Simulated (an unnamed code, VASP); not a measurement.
# Ni (Ni(100) film of 2 layers): VASP beside the unnamed code, part 2 of 3

One calculation is typed for both programs; each brings its own data sets. How far apart do they land? Of the first pair: The structure shown is the start of the unnamed-code relaxation below; VASP solves that cell, so the two are compared at the walk's first step.

VASP 6.6.1 and the unnamed code.

So far: Starting point; the unnamed code: relaxation, PBEsol.

## (3) VASP: single point, PBEsol, start cell, pair 1

Level of this step: PBEsol, spin-polarised from a ferromagnetic start; plane waves and PAW (Ni) (VASP).

The same cell, functional, mesh and smearing now go to VASP, with its own data sets.

Lines of VASP's logs that name or quote its potential files are left out.

INCAR reads:

```
SYSTEM = Ni
PREC = Accurate
ENCUT = 520
EDIFF = 1E-06
NELM = 200
ISMEAR = 0
SIGMA = 0.1
LREAL = .FALSE.
ALGO = Normal
GGA = PS
NBANDS = 18
ISPIN = 2
MAGMOM = 0.73 0.73
LASPH = .TRUE.
LMAXMIX = 4
LORBIT = 11
LWAVE = .FALSE.
LCHARG = .FALSE.
ISIF = 2
LDIPOL = .TRUE.
IDIPOL = 3
DIPOL = 0.5 0.5 0.234
LVHAR = .TRUE.
GGA_COMPAT = .FALSE.
NELMDL = -8
KPAR = 2
```

POSCAR reads:

```
Ni
1.0
    2.4890200000      0.0000000000      0.0000000000
    0.0000000000      2.4890200000      0.0000000000
    0.0000000000      0.0000000000     27.3200000000
Ni
2
Direct
    0.0000000000      0.0000000000      0.2013177160
    0.5000000000      0.5000000000      0.2657393851
```

KPOINTS reads:

```
Automatic mesh
0
Gamma
8 8 1
0 0 0
```

Potentials, in the order of the species: Ni (PBE family, release 64).

Launch:

```bash
> mpirun -np 2 vasp_std
```

Numbers of over 12 decimals in the logs are rounded to 6 here.

Log:

```text
[banner, memory and clock lines left out]
running    2 mpi-ranks, on    1 nodes
 distrk:  each k-point on    1 cores,    2 groups
 distr:  one band on    1 cores,    1 groups

 POSCAR found type information on POSCAR Ni
 POSCAR found :  1 types and       2 ions
|                                                                             |
|               ----> ADVICE to this user running VASP <----                  |
|                                                                             |
|     You enforced a specific xc type in the INCAR file but a different       |
|     [... a line on the potential file left out ...]
|     I HOPE YOU KNOW WHAT YOU ARE DOING!                                     |
|                                                                             |

 LDA part: xc-table for (Slater+PW92), standard interpolation
 POSCAR, INCAR and KPOINTS ok, starting setup
 FFT: planning ... GRIDC
 FFT: planning ... GRID_SOFT
 FFT: planning ... GRID
 WAVECAR not read
 entering main loop
       N       E                     dE             d eps       ncg     rms          rms(c)
DAV:   1     0.106178652634E+03    0.10618E+03   -0.74903E+03  1080   0.879E+02
DAV:   2    -0.804188750672E+01   -0.11422E+03   -0.10859E+03  1160   0.213E+02
DAV:   3    -0.119563387588E+02   -0.39145E+01   -0.38695E+01  1228   0.527E+01
DAV:   4    -0.120056331279E+02   -0.49294E-01   -0.49280E-01  1526   0.648E+00
DAV:   5    -0.120061424734E+02   -0.50935E-03   -0.50933E-03  1474   0.456E-01
DAV:   6    -0.120061555736E+02   -0.13100E-04   -0.13100E-04  1468   0.583E-02
DAV:   7    -0.120061559520E+02   -0.37841E-06   -0.37863E-06  1306   0.856E-03
DAV:   8    -0.120061559776E+02   -0.25619E-07   -0.25378E-07   896   0.203E-03    0.123E+01
DAV:   9    -0.115547164762E+02    0.45144E+00   -0.20384E+01  1320   0.683E+01    0.115E+01
DAV:  10    -0.102242970293E+02    0.13304E+01   -0.51326E+00  1328   0.299E+01    0.207E+00
DAV:  11    -0.101980056355E+02    0.26291E-01   -0.18509E-01  1228   0.319E+00    0.125E+00
DAV:  12    -0.101875782329E+02    0.10427E-01   -0.16473E-02  1420   0.139E+00    0.478E-01
DAV:  13    -0.101823894225E+02    0.51888E-02   -0.45300E-03  1262   0.806E-01    0.140E-01
DAV:  14    -0.101819333609E+02    0.45606E-03   -0.12317E-03  1156   0.209E-01    0.525E-02
[...]
DAV:  25    -0.101871082488E+02   -0.40536E-04   -0.13957E-06   970   0.247E-03    0.801E-04
DAV:  26    -0.101871300628E+02   -0.21814E-04   -0.57384E-07   956   0.144E-03    0.494E-04
DAV:  27    -0.101871439895E+02   -0.13927E-04   -0.36688E-07   928   0.104E-03    0.303E-04
DAV:  28    -0.101871550196E+02   -0.11030E-04   -0.16432E-07   918   0.785E-04    0.190E-04
DAV:  29    -0.101871606077E+02   -0.55882E-05   -0.38778E-08   934   0.400E-04    0.142E-04
DAV:  30    -0.101871641225E+02   -0.35147E-05   -0.12844E-08   928   0.242E-04    0.110E-04
DAV:  31    -0.101871668688E+02   -0.27463E-05   -0.26086E-08   938   0.258E-04    0.619E-05
DAV:  32    -0.101871676318E+02   -0.76307E-06   -0.84272E-09   932   0.172E-04
   1 F= -.10187168E+02 E0= -.10178224E+02  d E =-.178874E-01  mag=     1.4368
```

OUTCAR, selected parts (step 3):

```text
ion  position               nearest neighbor table
   1  0.000  0.000  0.201-   2 2.49   2 2.49   2 2.49   2 2.49
   2  0.500  0.500  0.266-   1 2.49   1 2.49   1 2.49   1 2.49

  LATTYP: Found a simple tetragonal cell.
 ALAT       =     2.4890200000
 C/A-ratio  =    10.9762075034

 Subroutine GETGRP returns: Found 16 space group operations
 (whereof  8 operations were pure point group operations)

The static configuration has the point symmetry C_4v.
 The point group associated with its full space group is D_4h.

 Found     15 irreducible k-points:

   k-points           NKPTS =     15   k-points in BZ     NKDIM =     15   number of bands    NBANDS=     18

   dimension x,y,z NGX =    20 NGY =   20 NGZ =  210
   dimension x,y,z NGXF=    40 NGYF=   40 NGZF=  420

   ENCUT  =  520.0 eV  38.22 Ry    6.18 a.u.   4.63  4.63 50.80*2*pi/ulx,y,z

   NELECT =      20.0000    total number of electrons

 k-points in reciprocal lattice and weights: Automatic mesh
   0.00000000  0.00000000  0.00000000       0.016
   0.12500000  0.00000000  0.00000000       0.062
   0.25000000  0.00000000  0.00000000       0.062
   0.37500000  0.00000000  0.00000000       0.062
   0.50000000  0.00000000  0.00000000       0.031
   0.12500000  0.12500000  0.00000000       0.062
   0.25000000  0.12500000  0.00000000       0.125
   0.37500000  0.12500000  0.00000000       0.125
   0.50000000  0.12500000  0.00000000       0.062
[...]
0.50000000  0.37500000  0.00000000       0.062
   0.50000000  0.50000000  0.00000000       0.016

 dipolmoment           0.000000      0.000000     -0.000001 electrons x Angstroem

 average (electrostatic) potential at core
       1 -93.9557       2 -93.9557

 E-fermi :  -3.2093

 spin component 1
 k-point     1 :       0.0000    0.0000    0.0000
  band No.  band energies     occupation
    ...
      8      -4.3383      1.00000
      9      -4.0863      1.00000
     10      -3.8126      1.00000
     11      -3.8126      1.00000
     12      -3.7313      1.00000
     13      -1.7400      0.00000
     14       1.6422      0.00000
     15       1.8106      0.00000
     16       2.1890      0.00000
     17       2.4833      0.00000
    ...

 k-point     2 :       0.1250    0.0000    0.0000
  band No.  band energies     occupation
    ...
      8      -4.2544      1.00000
      9      -4.2003      1.00000
     10      -3.8763      1.00000
     11      -3.8243      1.00000
     12      -3.7579      1.00000
     13      -1.0398      0.00000
     14       2.0083      0.00000
     15       2.1961      0.00000
     16       2.5802      0.00000
     17       2.8543      0.00000
    ...

 k-point     3 :       0.2500    0.0000    0.0000
  band No.  band energies     occupation
    ...
      7      -4.7992      1.00000
      8      -4.5540      1.00000
      9      -4.3049      1.00000
     10      -3.9858      1.00000
     11      -3.7393      1.00000
     12      -2.9884      0.00089
     13       0.4461      0.00000
     14       3.0985      0.00000
     15       3.3453      0.00000
     16       3.7422      0.00000
    ...

 k-point     4 :       0.3750    0.0000    0.0000
  band No.  band energies     occupation
    ...
      7      -4.8408      1.00000
      8      -4.8098      1.00000
      9      -4.0106      1.00000
     10      -3.7992      1.00000
     11      -3.7874      1.00000
     12      -1.6889      0.00000
     13       2.0086      0.00000
     14       2.2224      0.00000
     15       4.9826      0.00000
     16       5.1538      0.00000
    ...

 k-point     5 :       0.5000    0.0000    0.0000
  band No.  band energies     occupation
    ...
      6      -4.9198      1.00000
      7      -4.5927      1.00000
      8      -4.5927      1.00000
      9      -3.9106      1.00000
     10      -3.9106      1.00000
     11      -2.1271      0.00000
     12      -2.1271      0.00000
     13       1.5619      0.00000
     14       1.5620      0.00000
     15       5.7546      0.00000
    ...

 k-point     6 :       0.1250    0.1250    0.0000
  band No.  band energies     occupation
    ...
      8      -4.5460      1.00000
      9      -4.0763      1.00000
     10      -4.0338      1.00000
     11      -3.8569      1.00000
     12      -3.3923      0.99516
     13      -0.4683      0.00000
     14       2.3752      0.00000
     15       2.5807      0.00000
     16       2.9704      0.00000
     17       3.2261      0.00000
    ...

  Total       -3.3728408     -3.3728408     -1.8252599      0.0000000      0.0000000      0.0000000
  in kB      -31.9277970    -31.9277970    -17.2781734      0.0000000      0.0000000      0.0000000
  external PRESSURE =     -27.0445892 kB  Pullay stress =       0.0000000 kB

  energy-cutoff  :      520.00
  volume of cell :      169.25
      direct lattice vectors                 reciprocal lattice vectors
     2.489020000  0.000000000  0.000000000     0.401764550  0.000000000  0.000000000
     0.000000000  2.489020000  0.000000000     0.000000000  0.401764550  0.000000000
     0.000000000  0.000000000 27.320000000     0.000000000  0.000000000  0.036603221

 POSITION                                       TOTAL-FORCE (eV/Angst)
 -----------------------------------------------------------------------------------
      0.00000      0.00000      5.50000        -0.000000     -0.000000      1.037652
      1.24451      1.24451      7.26000         0.000000      0.000000     -1.037652
 -----------------------------------------------------------------------------------
    total drift:                               -0.000000      0.000000     -0.000217

  FREE ENERGIE OF THE ION-ELECTRON SYSTEM (eV)
  ---------------------------------------------------
  free  energy   TOTEN  =       -10.1871676318 eV

  energy  without entropy=      -10.1692801987  energy(sigma->0) =      -10.17822392

 vacuum level on the upper side and lower side of the slab         1.894         1.894

 total charge
# of ion       s       p       d       tot
------------------------------------------
    1        0.464   0.339   8.309   9.112
    2        0.464   0.339   8.309   9.112
--------------------------------------------------
tot          0.929   0.677  16.617  18.223

 magnetization (x)
# of ion       s       p       d       tot
------------------------------------------
    1       -0.007  -0.020   0.772   0.745
    2       -0.007  -0.020   0.772   0.745
--------------------------------------------------
tot         -0.013  -0.039   1.543   1.490

[... 6 further parts left out ...]
```

The magnetic state follows from one typed start and may not be the lowest. The PAW data sets were made with PBE, which is usual practice but a small mismatch for other functionals.

## (4) Comparison

Known differences besides the potentials themselves: VASP starts from the moments at which the unnamed code ended; the unnamed code cuts the interaction across the vacuum, VASP repeats the sheet with a dipole correction (LDIPOL); the data sets hold 36 valence electrons in the unnamed code (on its default PAW (the set named soft_2) files) and 20 in VASP; the cutoff is 420 eV in the unnamed code and 520 eV in VASP; the unnamed code makes its cores anew for this functional, VASP keeps those of its PBE data sets. Total energies have different zeros and are not compared.

Forces (eV/Å; atoms numbered as in POSCAR):

```
atom       unnamed x, y, z          VASP x, y, z
 Ni1   0.000, 0.000, 1.057   0.000, 0.000, 1.038
 Ni2  0.000, 0.000, -1.057  0.000, 0.000, -1.038
```

The forces differ by 11 meV/Å r.m.s., which is 1.9 % of the r.m.s. force of 0.599 eV/Å (both taken over all components). Moments aren't recorded for both runs of this pair, so they may hold unlike magnetic states. Where the cell holds vacuum, a pressure given here is an average over it and none of the material.

## (5) the unnamed code: relaxation, PBEsol

This run makes the geometry at which the two programs are then compared.

The structure compared here is the end of the unnamed-code relaxation.

This is the run of step 2 again, met here at its other cell.

## (6) VASP: single point, PBEsol, relaxed cell, pair 2

The same cell, functional, mesh and smearing now go to VASP, with its own data sets.

INCAR is that of step 3.

POSCAR reads:

```
Ni
1.0
    2.3517682709      0.0000000000      0.0000000000
    0.0000000000      2.3517682709      0.0000000000
    0.0000000000      0.0000000000     27.3200001408
Ni
2
Direct
    0.0000000000      0.0000000000      0.2022373749
    0.5000000000      0.5000000000      0.2648197237
```

KPOINTS is that of step 3.

Launch:

```bash
> mpirun -np 2 vasp_std
```

Log:

```text
[banner, memory and clock lines left out]
running    2 mpi-ranks, on    1 nodes
[...]
[... a notice as in an earlier step ...]

 LDA part: xc-table for (Slater+PW92), standard interpolation
 POSCAR, INCAR and KPOINTS ok, starting setup
[...]
entering main loop
       N       E                     dE             d eps       ncg     rms          rms(c)
DAV:   1     0.108792259869E+03    0.10879E+03   -0.76837E+03  1080   0.894E+02
DAV:   2    -0.782787610755E+01   -0.11662E+03   -0.11107E+03  1176   0.218E+02
DAV:   3    -0.122284921739E+02   -0.44006E+01   -0.43622E+01  1230   0.564E+01
DAV:   4    -0.122850887014E+02   -0.56597E-01   -0.56585E-01  1558   0.711E+00
[...]
DAV:  30    -0.104189254530E+02   -0.43885E-05   -0.16521E-08   866   0.270E-04    0.108E-04
DAV:  31    -0.104189272867E+02   -0.18337E-05   -0.17051E-08   872   0.299E-04    0.589E-05
DAV:  32    -0.104189279546E+02   -0.66792E-06   -0.36964E-09   994   0.159E-04
   1 F= -.10418928E+02 E0= -.10411607E+02  d E =-.146423E-01  mag=     1.3800
```

Hardware: 2 MPI ranks of Intel Xeon Platinum 8488C (Sapphire Rapids), shared host.

Parts of OUTCAR (step 6):

```text
  Total        0.0221570      0.0221570      0.0163698      0.0000000      0.0000000      0.0000000
  in kB        0.2349370      0.2349370      0.1735734      0.0000000      0.0000000      0.0000000
  external PRESSURE =       0.2144825 kB  Pullay stress =       0.0000000 kB

 POSITION                                       TOTAL-FORCE (eV/Angst)
 -----------------------------------------------------------------------------------
      0.00000      0.00000      5.52513         0.000000      0.000000     -0.011170
      1.17588      1.17588      7.23487         0.000000     -0.000000      0.011170
 -----------------------------------------------------------------------------------
    total drift:                                0.000000      0.000000      0.000095

  FREE ENERGIE OF THE ION-ELECTRON SYSTEM (eV)
  ---------------------------------------------------
  free  energy   TOTEN  =       -10.4189279546 eV

  energy  without entropy=      -10.4042856492  energy(sigma->0) =      -10.41160680

 magnetization (x)
# of ion       s       p       d       tot
------------------------------------------
    1       -0.005  -0.019   0.728   0.704
    2       -0.005  -0.019   0.728   0.704
--------------------------------------------------
tot         -0.010  -0.037   1.455   1.408

[... 1 part as in an earlier step ...]

[... 2 further parts left out ...]
[key lines of the parts left out:]
E-fermi :  -3.0967
```

The run ends at a pressure of 0.02 GPa, with forces up to 0.011 eV/Å.

## (7) Side by side

What differs besides the data sets and the points named for the pairs above, as far as they apply: the data sets hold 36 valence electrons in the unnamed code (on its default PAW (the set named soft_2) files) and 20 in VASP; site moments are counted in spheres of each program's own size. Total energies have different zeros and are not compared.

The two programs side by side:

```
          quantity  unnamed  VASP  difference
 total moment (μB)    1.38  1.38        0.00
moment on Ni1 (μB)    0.73  0.70       +0.03
moment on Ni2 (μB)    0.73  0.70       +0.03
```

The largest component of a force difference here is 11 meV/Å. Where the cell holds vacuum, a pressure given here is an average over it and none of the material.

(Continued in part 3 of 3.)

[Lines on the potential files, build, host, timing and source positions are cut from VASP's logs without a mark.]

[Logs are printed without paths, hosts, clocks, repeated set-up lines and the standing remarks that a program may print on its own settings, such as how far it seeks lower states.]

[Hosts, paths, dates, database ids (printed as entryN), source tags and the programs' standing remarks are cut or masked in the printed files.]

[VASP runs that did not converge can be left out without a line of their own.]
